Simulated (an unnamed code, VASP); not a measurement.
# BeTe: VASP beside the unnamed code, part 2 of 2

Aim: how closely do two programs agree when they are given the same cell, functional and k mesh? The cell is taken from a series of runs on this material, whose earlier steps may have relaxed, scaled, displaced or heated it; both programs get it as it stands.

VASP 6.6.1 and the unnamed code.

So far: The structure; VASP: dielectric response, PBE.

### 3. The unnamed code: dielectric response, PBE

Level of this step: the unnamed code beside VASP: Kohn-Sham DFT, plane waves, PBE (unnamed code).

The unnamed code runs on its default PAW (the set named soft_2) files.

The same cell, functional and mesh now go to the unnamed code, which takes its cutoff from its data sets.

input.yaml reads:

```yaml
crystal:
  lattice:
    - [0.0, 2.8314587876, 2.8314587876]
    - [2.8314587876, 0.0, 2.8314587876]
    - [2.8314587876, 2.8314587876, 0.0]
  atoms:
    - { symbol: Be, position: [0.0, 0.0, 0.0] }
    - { symbol: Te, position: [0.75, 0.75, 0.75] }
kpoints:
  mp_grid: { grid: [6, 6, 6] }
hamiltonian:
  xc: pbe
scf:
  occupations: { method: fixed }
dielectric: {}
```

Started as:

```sh
$ dft run input.yaml --threads 8 --pin off --max-ram 14745MiB --backend cpu --events-out ev --progress --plain --runs-dir out
```

Numbers of over 12 decimals in the logs are rounded to 6 here.

The log of the run:

```text
Engine: dft, aarch64-unknown-linux-gnu
Pseudopotentials: kind: paw
Pseudopotential: Be, paw, valence charge 2, recommended cutoff 420 eV (normal), Be.paw
Pseudopotential: Te, paw, valence charge 16, recommended cutoff 420 eV (normal), Te.paw
Functional definition: PBE
  parameter kappa = 0.804
  parameter beta = 0.066725
  exchange = pbe_x(kappa = kappa, mu = beta*pi^2/3)
  correlation = pbe_c(beta = beta)
Crystal: 2 atoms, lattice volume = 45.401 Å³
Basis set: ecut = 420 eV, 893 PW (Γ), exchange–correlation on 54×54×54 points (8 copies of the dense FFT grid, shifted against one another)
Bands: 13, of which v1, the nominal top of the filled ones, is band 9 counted from 1 (8 counted from 0)
Symmetry: 24 space group operations
k-points: 46 of 216 (irreducible under 4 space group operations, time reversal used)
Non-local potential: Be, projectors of the file, l = 0: 2, l = 1: 2, l = 2: 1
Non-local potential: Te, projectors of the file, l = 0: 2, l = 1: 2, l = 2: 2, l = 3: 2
PAW form: soft (Blöchl's): semilocal exchange-correlation on the pseudo side does not see the compensation charge
PAW one-centre angular grid: Be, 110 points (default); XC on 64 Gauss nodes
PAW one-centre angular grid: Te, 590 points (default); XC on 64 Gauss nodes
Initial density: superposition of atomic densities (neutral atoms: chi_scale 0, normalization atom), corrected by the library's trained network
Initial wavefunctions: pseudopotential atomic-orbital guess
Functional: x = pbe(κ = 0.804, μ = 0.219515), c = pbe(β = 0.066725)
SCF iter   1: F=—  HF=-7073.439297 eV  |F-HF|=—  |Δ(HF+E_count)|=         —  Δρ=5.42e-4  dr2=1.84e-4  ethr=1.77e-3  ⟨swp⟩=5.3  Hψ=3286  notcnv=0  defer=57
preconditioner: auto → none  [insulator: Δε(μ)=2.028 eV  Ē_g=10.215 eV  n_scr=14 (ndim 8)  ℏωp=15.6 eV  f_vac=0.010  ε∞_Penn≈3.3]
SCF iter   2: F=—  HF=-7073.439184 eV  |F-HF|=—  |Δ(HF+E_count)|=   1.13e-4  Δρ=3.29e-4  dr2=6.69e-5  ethr=1.02e-6  ⟨swp⟩=2.5  Hψ=1500  notcnv=0  defer=85
SCF iter   3: F=—  HF=-7073.439174 eV  |F-HF|=—  |Δ(HF+E_count)|=   9.75e-6  Δρ=1.75e-4  dr2=9.61e-6  ethr=3.72e-7  ⟨swp⟩=2.7  Hψ=955  notcnv=0  defer=85
SCF iter   4: F=—  HF=-7073.439196 eV  |F-HF|=—  |Δ(HF+E_count)|=   2.13e-5  Δρ=8.18e-5  dr2=5.81e-6  ethr=5.34e-8  ⟨swp⟩=2.0  Hψ=1012  notcnv=0  defer=69
SCF iter   5: F=—  HF=-7073.439195 eV  |F-HF|=—  |Δ(HF+E_count)|=   1.10e-7  Δρ=4.40e-5  dr2=1.67e-6  ethr=3.23e-8  ⟨swp⟩=1.0  Hψ=598  notcnv=0  defer=43
SCF iter   6: F=—  HF=-7073.439194 eV  |F-HF|=—  |Δ(HF+E_count)|=   1.47e-6  Δρ=1.20e-5  dr2=1.30e-7  ethr=9.25e-9  ⟨swp⟩=2.6  Hψ=951  notcnv=0  defer=35
SCF iter   7: F=—  HF=-7073.439194 eV  |F-HF|=—  |Δ(HF+E_count)|=   4.35e-8  Δρ=4.17e-6  dr2=1.50e-8  ethr=7.24e-10  ⟨swp⟩=2.4  Hψ=788  notcnv=0  defer=35
SCF iter   8: F=—  HF=-7073.439194 eV  |F-HF|=—  |Δ(HF+E_count)|=   5.71e-9  Δρ=7.58e-7  dr2=4.89e-10  ethr=8.32e-11  ⟨swp⟩=2.9  Hψ=992  notcnv=0  defer=35
SCF iter   9: F=-7073.439194 eV  HF=-7073.439194 eV  |F-HF|=9.09e-12  |Δ(HF+E_count)|=  1.80e-10  Δρ=1.05e-7  dr2=9.15e-12  ethr=1.00e-12  ⟨swp⟩=5.0  Hψ=2224  notcnv=0
SCF 1 converged in 9 iterations: F = -7073.439194 eV  dr2 = 9.15e-12
  greatest PAW one-centre occupation: 0.998 electrons in one spin orbital (limit 2), on the Te atom at site 1 (counted from 0), in its partial waves of l = 2
NSCF: frozen V_eff on 2 k-points
DFPT response loops at Γ: preconditioner auto → none (the input reference at scf.mixing.eps_inf says where Resta's filter doesn't serve); β = 0.50; Broyden in place of MSR1
── the response to a field inside a basis, on 6×6×6 k-points: an SCF that follows is theirs, and a resumed run solves both again ──
Bands: 10, of which v1, the nominal top of the filled ones, is band 9 counted from 1 (8 counted from 0)
k-points: 28 of 216 (irreducible under 6 space group operations, time reversal used)
Initial density: handed on by an earlier stage of this run
Initial wavefunctions: pseudopotential atomic-orbital guess (no wavefunctions were taken with the density)
Eigensolver: Dense (28 Hₖ)
SCF iter   1: F=—  HF=-7073.444512 eV  |F-HF|=—  |Δ(HF+E_count)|=         —  Δρ=1.64e-4  dr2=1.48e-5  ethr=1.00e-1
preconditioner: auto → none  [insulator: Δε(μ)=2.346 eV  Ē_g=8.306 eV  n_scr=14 (ndim 8)  ℏωp=15.6 eV  f_vac=0.012  ε∞_Penn≈4.5]
SCF iter   2: F=—  HF=-7073.444511 eV  |F-HF|=—  |Δ(HF+E_count)|=   1.60e-6  Δρ=7.01e-5  dr2=1.51e-6  ethr=8.25e-8
SCF iter   3: F=—  HF=-7073.444511 eV  |F-HF|=—  |Δ(HF+E_count)|=   6.04e-7  Δρ=2.70e-5  dr2=2.22e-7  ethr=8.40e-9
SCF iter   4: F=-7073.444512 eV  HF=-7073.444512 eV  |F-HF|=3.02e-9  |Δ(HF+E_count)|=   1.35e-7  Δρ=3.25e-6  dr2=2.21e-9  ethr=1.23e-9
SCF 1 converged in 4 iterations: F = -7073.444512 eV  dr2 = 2.21e-9
DFPT response loops at Γ: mixed as the last ones told, above
SCF converged after 9 iterations
Free energy (F): -7073.439194 eV
Harris-Foulkes:  -7073.439194 eV  (|F-HF|=9.09e-12)
Internal energy: -7073.439194 eV  (E = F + TS)
E sigma→0 (E₀):  -7073.439194 eV
Fermi energy:    7.193020 eV
--- Per-component energies (eV) ---
  E_band       = -271.058207
  E_kinetic    = 199.449338
  E_local      = -1383.297433  (includes V_loc(G=0)·N_el)
  E_nonlocal   = -305.160026
  E_hartree    = 862.371170
  E_xc         = -143.200705
  E_vxc        = -123.918468  (∫ρ·V_xc dr)
  E_paw        = -4722.760136  (= ΣΔE_a)
  E_vpaw       = -382.873652  (= ΣTr[D̂ρ^β])
  E_aug_tail   = -0.000187  (compensation charges beyond the density's cutoff)
  E_ewald      = -1580.841214
  E_smearing   = -0.000000  (= −TS)
  E_closure    = 0.000000  (closes the sum)
  Σ components = -7073.439194   (vs F -7073.439194, Δ=0.00e0)
--- Band table (eV; the first three rows and the last of 46) ---
  k-point 0: bands = [... 5 lower, -4.9971, 7.1930, 7.1930, 7.1930, 10.8328, 10.8328, 10.8328, 10.8982]
  k-point 1: bands = [... 5 lower, -4.7451, 5.2363, 6.8262, 6.8262, 10.6385, 11.3642, 11.3642, 12.8862]
  k-point 2: bands = [... 5 lower, -4.1178, 2.8238, 6.2986, 6.2986, 10.3488, 11.8302, 11.8302, 14.9425]
  k-point 45: bands = [... 5 lower, -3.3338, 2.4432, 3.7875, 4.8517, 11.7088, 11.8872, 14.0756, 14.3603]
--- Dielectric response (ions clamped): 3 representative field directions + reference, inside a basis on a mesh of 216 k-points (Σ response iterations 12) ---
  ε∞ (high-frequency dielectric tensor):
        7.415956    -0.000000     0.000000
       -0.000000     7.415956     0.000000
        0.000000     0.000000     7.415956
  Born effective charges Z* (e; rows j = field, columns β = displacement):
    site 0:
         1.36050   -0.00000   -0.00000
         0.00000    1.36050   -0.00000
         0.00000   -0.00000    1.36050
    site 1:
        -1.36050    0.00000    0.00000
        -0.00000   -1.36050    0.00000
        -0.00000    0.00000   -1.36050
  Z* charge neutrality: 1.251e-3 e pre-enforcement
  solved inside a basis spanned on kpoints, on 6×6×6 k-points, its susceptibility summed on 10×10×10: ε∞ is read to err by 2.1e-2, Z* by 1.7e-2 e (field_mesh: kpoints solves on kpoints); Z* is corrected for what the basis lacks
```

Elapsed: 4 s, on 8 threads of Arm Neoverse V2, shared host; peak memory 0.43 GiB.

### 4. Differences

Known differences besides the potentials themselves: fixed occupations in the unnamed code, narrow Gaussian smearing in VASP; VASP's response is taken on the typed mesh, the unnamed code refines its own for the field response alone; the data sets hold 18 valence electrons in the unnamed code (on its default PAW (the set named soft_2) files) and 8 in VASP; the cutoff is 420 eV in the unnamed code and 520 eV in VASP. Total energies have different zeros and are not compared.

Compared:

```
quantity  unnamed  VASP  difference
   ε∞ xx    7.42  7.96     -6.85 %
   ε∞ yy    7.42  7.96     -6.85 %
   ε∞ zz    7.42  7.96     -6.85 %
```

### 5. Summary of results

```
difference in ε∞ xx (dielectric response, PBE) : -6.9 %
```

The difference in ε∞ xx is -6.9 % (dielectric response, PBE), beyond the 5 % picked in this series as the mark of a large difference. The data sets hold unlike numbers of valence electrons (18 in the unnamed code and 8 in VASP), so part of the differences may come from the potentials. What causes the difference of the dielectric response, PBE pair stays open here. Such differences can come from data sets, numerical settings and the points named under the comparisons, not from the functional's error against experiment.

### Rerun: too coarse a k mesh for the dielectric tensor

The run discussed here is shown in an earlier part, not in this one.

The dielectric tensor of VASP's dielectric run of BeTe at PBE comes from a 6×6×6 mesh. It converges far more slowly with the k mesh than the energy does, because the transitions with the least energy weigh most and often lie in a small part of the zone. VASP doesn't warn of that, so only denser meshes can show it.

The rerun has a denser mesh. Changes to INCAR:

```diff
+KPAR = 8
```

KPOINTS:

```
Automatic mesh
0
Gamma
12 12 12
0 0 0
```

KPAR shares the k points among the ranks. The runs of the test:

| run | k mesh | ε∞ xx |
| --- | --- | --- |
| first run | 6×6×6 | 7.962 |
| the same again | 6×6×6 | 7.962 |
| test | 9×9×9 | 7.482 |
| rerun | 12×12×12 | 7.430 |

The last step of the series changes these results by at most 0.053 in ε∞, which is about how well the rerun is converged in this setting. The first run was on 1 MPI rank of Intel Xeon Platinum 8375C at 2.90GHz (Ice Lake), shared host. The new runs used another build of VASP 6.6.1, on 8 MPI ranks of AMD EPYC (Zen 3) in a virtual machine, shared host.

ε∞ xx goes from 7.962 to 7.430 (-6.7 %). These values supersede the first ones. Other numbers and conclusions above still rest on the first settings, and may be off too.

Beside the unnamed code, whose run is unchanged and keeps its own mesh (differences are the unnamed code less VASP):

| quantity | unnamed code | VASP, first | VASP, rerun | difference, first | difference, rerun |
| --- | --- | --- | --- | --- | --- |
| ε∞ xx | 7.416 | 7.962 | 7.430 | -0.546 | -0.014 |

The rerun lies closer to the unnamed code, so VASP's set-up was at least part of the first difference there.

[Lines on the potential files, build, host, timing and source positions are cut from VASP's logs without a mark.]

[Logs are printed without paths, hosts, clocks, repeated set-up lines and the standing remarks that a program may print on its own settings, such as how far it seeks lower states.]

[Hosts, paths, dates, database ids (printed as entryN), source tags and the programs' standing remarks are cut or masked in the printed files.]

[VASP runs that did not converge can be left out without a line of their own.]
